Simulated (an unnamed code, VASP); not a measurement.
# Cross-check of V2CF2 between VASP and the unnamed code, part 2 of 2

Aim: how closely do two programs agree when they are given the same cell, functional and k mesh? The cell is taken from a series of runs on this material, whose earlier steps may have relaxed, scaled, displaced or heated it; both programs get it as it stands.

VASP 6.6.1 and the unnamed code.

So far: Set-up; the unnamed code: zone-centre phonons, LDA; VASP: zone-centre phonons, LDA.

## 3. VASP: zone-centre phonons, LDA (continued)

Level of this step: LDA, no spin polarisation; plane waves and PAW (C, V_sv, F) (VASP).

Numbers of over 12 decimals in the logs are rounded to 6 here.

Parts of OUTCAR (step 3):

```text
ion  position               nearest neighbor table
   1  0.000  0.000  0.301-   3 1.97   2 1.97   3 1.97   2 1.97   3 1.97   2 1.97
   2  0.333  0.667  0.332-   1 1.97   1 1.97   1 1.97   4 2.10   4 2.10   4 2.10   3 2.63   3 2.63
                             3 2.63
   3  0.667  0.333  0.271-   1 1.97   1 1.97   1 1.97   5 2.10   5 2.10   5 2.10   2 2.63   2 2.63
                             2 2.63
   4  0.667  0.333  0.369-   2 2.10   2 2.10   2 2.10
   5  0.333  0.667  0.233-   3 2.10   3 2.10   3 2.10

  LATTYP: Found a hexagonal cell.
 ALAT       =     2.9185678162
 C/A-ratio  =    11.3754423713

 Subroutine GETGRP returns: Found 12 space group operations
 (whereof  6 operations were pure point group operations)

The static configuration has the point symmetry C_3v.
 The point group associated with its full space group is D_3d.

 Found     37 irreducible k-points:

   k-points           NKPTS =     37   k-points in BZ     NKDIM =     37   number of bands    NBANDS=     28

   dimension x,y,z NGX =    24 NGY =   24 NGZ =  270
   dimension x,y,z NGXF=    48 NGYF=   48 NGZF=  540

   ENCUT  =  600.0 eV  44.10 Ry    6.64 a.u.   5.83  5.83 66.31*2*pi/ulx,y,z

   NELECT =      44.0000    total number of electrons

 k-points in reciprocal lattice and weights: Automatic mesh
   0.00000000  0.00000000  0.00000000       0.003
   0.05555556 -0.00000000  0.00000000       0.019
   0.11111111 -0.00000000  0.00000000       0.019
   0.16666667 -0.00000000  0.00000000       0.019
   0.22222222 -0.00000000  0.00000000       0.019
   0.27777778 -0.00000000  0.00000000       0.019
   0.33333333  0.00000000  0.00000000       0.019
   0.38888889  0.00000000  0.00000000       0.019
   0.44444444 -0.00000000  0.00000000       0.019
[...]
0.33333333  0.27777778  0.00000000       0.037
   0.33333333  0.33333333  0.00000000       0.006

 dipolmoment           0.000000      0.000000      0.000002 electrons x Angstroem

 average (electrostatic) potential at core
       1 -61.8657       2 -84.3765       3 -84.3765       4 -83.8521       5 -83.8522

 Eigenvectors and eigenvalues of the dynamical matrix
 ----------------------------------------------------

   1 f  =   24.784532 THz   155.725808 2PiTHz  826.723000 cm-1   102.500542 meV
             X         Y         Z           dx          dy          dz
      0.000000  0.000000 10.000000     0.000000    0.000000    0.653307
     -0.000000  1.685036 11.012221    -0.000000   -0.000000   -0.483514
      1.459284  0.842518  8.987779    -0.000000   -0.000000   -0.483514
      1.459284  0.842518 12.258349    -0.000000   -0.000000   -0.229802
     -0.000000  1.685036  7.741651    -0.000000   -0.000000   -0.229802

   2 f  =   24.590913 THz   154.509261 2PiTHz  820.264551 cm-1   101.699797 meV
             X         Y         Z           dx          dy          dz
      0.000000  0.000000 10.000000     0.000063    0.952308   -0.000000
     -0.000000  1.685036 11.012221    -0.000014   -0.213934    0.000000
      1.459284  0.842518  8.987779    -0.000014   -0.213934    0.000000
      1.459284  0.842518 12.258349    -0.000002   -0.028050    0.000000
     -0.000000  1.685036  7.741651    -0.000002   -0.028050    0.000000

   3 f  =   24.590913 THz   154.509261 2PiTHz  820.264551 cm-1   101.699797 meV
             X         Y         Z           dx          dy          dz
      0.000000  0.000000 10.000000     0.952308   -0.000063   -0.000000
     -0.000000  1.685036 11.012221    -0.213934    0.000014    0.000000
      1.459284  0.842518  8.987779    -0.213934    0.000014    0.000000
      1.459284  0.842518 12.258349    -0.028050    0.000002    0.000000
     -0.000000  1.685036  7.741651    -0.028050    0.000002    0.000000

   4 f  =   16.784756 THz   105.461731 2PiTHz  559.879188 cm-1    69.416141 meV
             X         Y         Z           dx          dy          dz
      0.000000  0.000000 10.000000     0.000000    0.000000    0.000000
     -0.000000  1.685036 11.012221    -0.000000   -0.000000   -0.543402
      1.459284  0.842518  8.987779    -0.000000   -0.000000    0.543402
      1.459284  0.842518 12.258349    -0.000000   -0.000000    0.452453
     -0.000000  1.685036  7.741651     0.000000    0.000000   -0.452453

   5 f  =   15.157255 THz    95.235844 2PiTHz  505.591617 cm-1    62.685343 meV
             X         Y         Z           dx          dy          dz
      0.000000  0.000000 10.000000     0.000000   -0.000000   -0.313824
     -0.000000  1.685036 11.012221    -0.000000   -0.000000   -0.449175
      1.459284  0.842518  8.987779    -0.000000    0.000000   -0.449175
      1.459284  0.842518 12.258349    -0.000000   -0.000000    0.498998
     -0.000000  1.685036  7.741651     0.000000   -0.000000    0.498998

   6 f  =    9.465929 THz    59.476188 2PiTHz  315.749415 cm-1    39.147920 meV
             X         Y         Z           dx          dy          dz
      0.000000  0.000000 10.000000     0.000000   -0.000000    0.000000
     -0.000000  1.685036 11.012221    -0.000000    0.000000    0.452453
      1.459284  0.842518  8.987779     0.000000   -0.000000   -0.452453
      1.459284  0.842518 12.258349     0.000000   -0.000000    0.543402
     -0.000000  1.685036  7.741651    -0.000000    0.000000   -0.543402

   7 f  =    9.241270 THz    58.064611 2PiTHz  308.255582 cm-1    38.218804 meV
             X         Y         Z           dx          dy          dz
      0.000000  0.000000 10.000000    -0.000000    0.000000    0.000000
     -0.000000  1.685036 11.012221     0.000206   -0.636621    0.000000
      1.459284  0.842518  8.987779    -0.000206    0.636621   -0.000000
      1.459284  0.842518 12.258349    -0.000099    0.307755    0.000000
     -0.000000  1.685036  7.741651     0.000099   -0.307755   -0.000000

   8 f  =    9.241270 THz    58.064611 2PiTHz  308.255582 cm-1    38.218804 meV
             X         Y         Z           dx          dy          dz
      0.000000  0.000000 10.000000     0.000000    0.000000    0.000000
     -0.000000  1.685036 11.012221     0.636621    0.000206    0.000000
      1.459284  0.842518  8.987779    -0.636621   -0.000206   -0.000000
      1.459284  0.842518 12.258349    -0.307755   -0.000099    0.000000
     -0.000000  1.685036  7.741651     0.307755    0.000099   -0.000000

   9 f  =    7.647464 THz    48.050436 2PiTHz  255.091952 cm-1    31.627357 meV
             X         Y         Z           dx          dy          dz
      0.000000  0.000000 10.000000     0.000027   -0.118595   -0.000000
     -0.000000  1.685036 11.012221     0.000079   -0.344196   -0.000000
      1.459284  0.842518  8.987779     0.000079   -0.344196    0.000000
      1.459284  0.842518 12.258349    -0.000141    0.611962   -0.000000
     -0.000000  1.685036  7.741651    -0.000141    0.611962    0.000000

  10 f  =    7.647464 THz    48.050436 2PiTHz  255.091952 cm-1    31.627357 meV
             X         Y         Z           dx          dy          dz
      0.000000  0.000000 10.000000     0.118595    0.000027   -0.000000
     -0.000000  1.685036 11.012221     0.344196    0.000079   -0.000000
      1.459284  0.842518  8.987779     0.344196    0.000079    0.000000
      1.459284  0.842518 12.258349    -0.611962   -0.000141   -0.000000
     -0.000000  1.685036  7.741651    -0.611962   -0.000141    0.000000

  11 f  =    6.634110 THz    41.683346 2PiTHz  221.290106 cm-1    27.436464 meV
             X         Y         Z           dx          dy          dz
      0.000000  0.000000 10.000000    -0.000000    0.000000   -0.000000
     -0.000000  1.685036 11.012221     0.000135   -0.307755   -0.000000
      1.459284  0.842518  8.987779    -0.000135    0.307755    0.000000
      1.459284  0.842518 12.258349     0.000278   -0.636621   -0.000000
     -0.000000  1.685036  7.741651    -0.000278    0.636621    0.000000

  12 f  =    6.634110 THz    41.683346 2PiTHz  221.290106 cm-1    27.436464 meV
             X         Y         Z           dx          dy          dz
      0.000000  0.000000 10.000000     0.000000   -0.000000    0.000000
     -0.000000  1.685036 11.012221    -0.307755   -0.000135    0.000000
      1.459284  0.842518  8.987779     0.307755    0.000135   -0.000000
      1.459284  0.842518 12.258349    -0.636621   -0.000278    0.000000
     -0.000000  1.685036  7.741651     0.636621    0.000278   -0.000000

  13 f/i=    0.007666 THz     0.048165 2PiTHz    0.255703 cm-1     0.031703 meV
             X         Y         Z           dx          dy          dz
      0.000000  0.000000 10.000000    -0.202374    0.195163   -0.000000
     -0.000000  1.685036 11.012221    -0.417097    0.402234   -0.000000
      1.459284  0.842518  8.987779    -0.417097    0.402234    0.000000
      1.459284  0.842518 12.258349    -0.254204    0.245146   -0.000000
     -0.000000  1.685036  7.741651    -0.254204    0.245146    0.000000

  14 f/i=    0.007666 THz     0.048165 2PiTHz    0.255703 cm-1     0.031703 meV
             X         Y         Z           dx          dy          dz
      0.000000  0.000000 10.000000    -0.195163   -0.202374    0.000000
     -0.000000  1.685036 11.012221    -0.402234   -0.417097    0.000000
      1.459284  0.842518  8.987779    -0.402234   -0.417097    0.000000
      1.459284  0.842518 12.258349    -0.245146   -0.254204   -0.000000
     -0.000000  1.685036  7.741651    -0.245146   -0.254204   -0.000000

  15 f/i=   17.323688 THz   108.847944 2PiTHz  577.856041 cm-1    71.644986 meV
             X         Y         Z           dx          dy          dz
      0.000000  0.000000 10.000000     0.000000   -0.000000    0.688988
     -0.000000  1.685036 11.012221     0.000000   -0.000000    0.253882
      1.459284  0.842518  8.987779     0.000000   -0.000000    0.253882
      1.459284  0.842518 12.258349     0.000000   -0.000000    0.445188
     -0.000000  1.685036  7.741651     0.000000   -0.000000    0.445188

 ELASTIC MODULI CONTR FROM IONIC RELAXATION (kBar)
 Direction    XX          YY          ZZ          XY          YZ          ZX
 --------------------------------------------------------------------------------
 XX        -510.9853   -415.5809   -761.0992      0.0000    120.1162     -0.0000
 YY        -415.5809   -510.9853   -761.0992      0.0000   -120.1162     -0.0000
 ZZ        -761.0992   -761.0992  -1250.7910      0.0000     -0.0000     -0.0000
 XY           0.0000      0.0000      0.0000    -47.7022      0.0000    127.0234
 YZ         120.1162   -120.1162     -0.0000      0.0000   -342.6019     -0.0000
 ZX          -0.0000     -0.0000     -0.0000    127.0234     -0.0000   -387.3262
 --------------------------------------------------------------------------------

 vacuum level on the upper side and lower side of the slab         2.661         2.661
```

This run has no spin polarisation, so a moment on V, if there is one, isn't seen. Energies printed during the response cycles are not total energies of the cell.

## 4. Comparison

Known differences besides the potentials themselves: the unnamed code cuts the interaction across the vacuum, VASP repeats the sheet with a dipole correction (LDIPOL); the cutoff is 420 eV in the unnamed code and 600 eV in VASP; VASP's log shows a relativistic correction to its local exchange, the unnamed code's none. Total energies have different zeros and are not compared.

The two programs side by side:

```
                              quantity  unnamed   VASP  difference
frequency 1 of the sorted lists (cm⁻¹)     0.0  -577.9      +577.9
```

That frequency is where the two lists differ most. Here are all the zone-centre modes by rising frequency (cm⁻¹; imaginary ones negative). Three are rigid translations and should lie at zero:

```
program                                                                                                   modes
 unnamed      0.0, 0.0, 0.0, 219.4, 219.4, 250.2, 250.2, 304.4, 304.4, 306.8, 476.3, 557.6, 675.2, 816.0, 816.0
   VASP  -577.9, -0.3, -0.3, 221.3, 221.3, 255.1, 255.1, 308.3, 308.3, 315.7, 505.6, 559.9, 820.3, 820.3, 826.7
```

Not compared: the zone-centre modes one by one (VASP has an acoustic mode far from zero). Where the cell holds vacuum, a pressure given here is an average over it and none of the material.

## 5. What came out

| Item | Value |
| --- | --- |
| difference in frequency 1 of the sorted lists (zone-centre phonons, LDA) | 578 cm⁻¹ |

What this shows: The difference in frequency 1 of the sorted lists is 578 cm⁻¹ (zone-centre phonons, LDA). What causes the difference of the zone-centre phonons, LDA pair stays open here. How closely two codes agree says nothing of how well the functional describes the real material.

## A fault in the set-up: the dipole correction in a response run

The input of VASP's phonon run of V2CF2 at LDA combines linear response (IBRION = 8) with the dipole correction (LDIPOL). VASP doesn't warn of that, but in this version the combination can spoil the modes that move atoms along the normal. The modes show it: a free slab can be moved in any direction at no cost, so three of them must be zero, yet only two lie within 10 cm⁻¹ of zero.

The rerun leaves the dipole correction out. Changes to INCAR:

```diff
-LDIPOL = .TRUE.
-IDIPOL = 3
-DIPOL = 0.5 0.5 0.301
-LVHAR = .TRUE.
-KPAR = 2
+KPAR = 8
```

KPAR shares the k points among the ranks. The runs of the test:

| run | LDIPOL |
| --- | --- |
| first run | on |
| rerun | off |
| finite displacements | on |

The modes in cm⁻¹, with imaginary ones negative and each column sorted, so that a row need not be the same vibration throughout:

| no. | first run | rerun | finite displacements | unnamed code, unchanged |
| --- | --- | --- | --- | --- |
| 1 | -577.9 | -0.6 | -0.2 | 0.0 |
| 2 | -0.3 | -0.3 | -0.2 | 0.0 |
| 3 | -0.3 | -0.3 | -0.2 | 0.0 |
| 4 | 221.3 | 221.3 | 220.7 | 219.4 |
| 5 | 221.3 | 221.3 | 220.7 | 219.4 |
| 6 | 255.1 | 255.1 | 254.7 | 250.2 |
| 7 | 255.1 | 255.1 | 254.7 | 250.2 |
| 8 | 308.3 | 308.2 | 308.5 | 304.4 |
| 9 | 308.3 | 308.2 | 308.5 | 304.4 |
| 10 | 315.7 | 309.6 | 308.6 | 306.8 |
| 11 | 505.6 | 492.8 | 478.6 | 476.3 |
| 12 | 559.9 | 560.0 | 559.6 | 557.6 |
| 13 | 820.3 | 675.4 | 677.9 | 675.2 |
| 14 | 820.3 | 820.3 | 820.2 | 816.0 |
| 15 | 826.7 | 820.3 | 820.2 | 816.0 |

Finite displacements (IBRION = 6) are an independent check, and do work with the dipole correction. Row by row, the rerun and that check differ most at no. 11 (492.8 against 478.6 cm⁻¹). Where the two methods differ, the frequency stays in doubt. The first run was on 2 MPI ranks of Intel Xeon Platinum 8375C at 2.90GHz (Ice Lake), shared host. The new runs used another build of VASP 6.6.1, on 8 MPI ranks of AMD EPYC (Zen 3) in a virtual machine, shared host.

Row by row, the first run and the rerun differ most at no. 1 (-577.9 against -0.6 cm⁻¹), no. 11 (505.6 against 492.8 cm⁻¹) and no. 13 (820.3 against 675.4 cm⁻¹). Row by row, the rerun and the unnamed code differ most at no. 11 (492.8 against 476.3 cm⁻¹). The new values replace the first ones. The other numbers above are still those of the first settings.

[Lines on the potential files, build, host, timing and source positions are cut from VASP's logs without a mark.]

[Logs are printed without paths, hosts, clocks, repeated set-up lines and the standing remarks that a program may print on its own settings, such as how far it seeks lower states.]

[Hosts, paths, dates, database ids (printed as entryN), source tags and the programs' standing remarks are cut or masked in the printed files.]

[VASP runs that did not converge can be left out without a line of their own.]
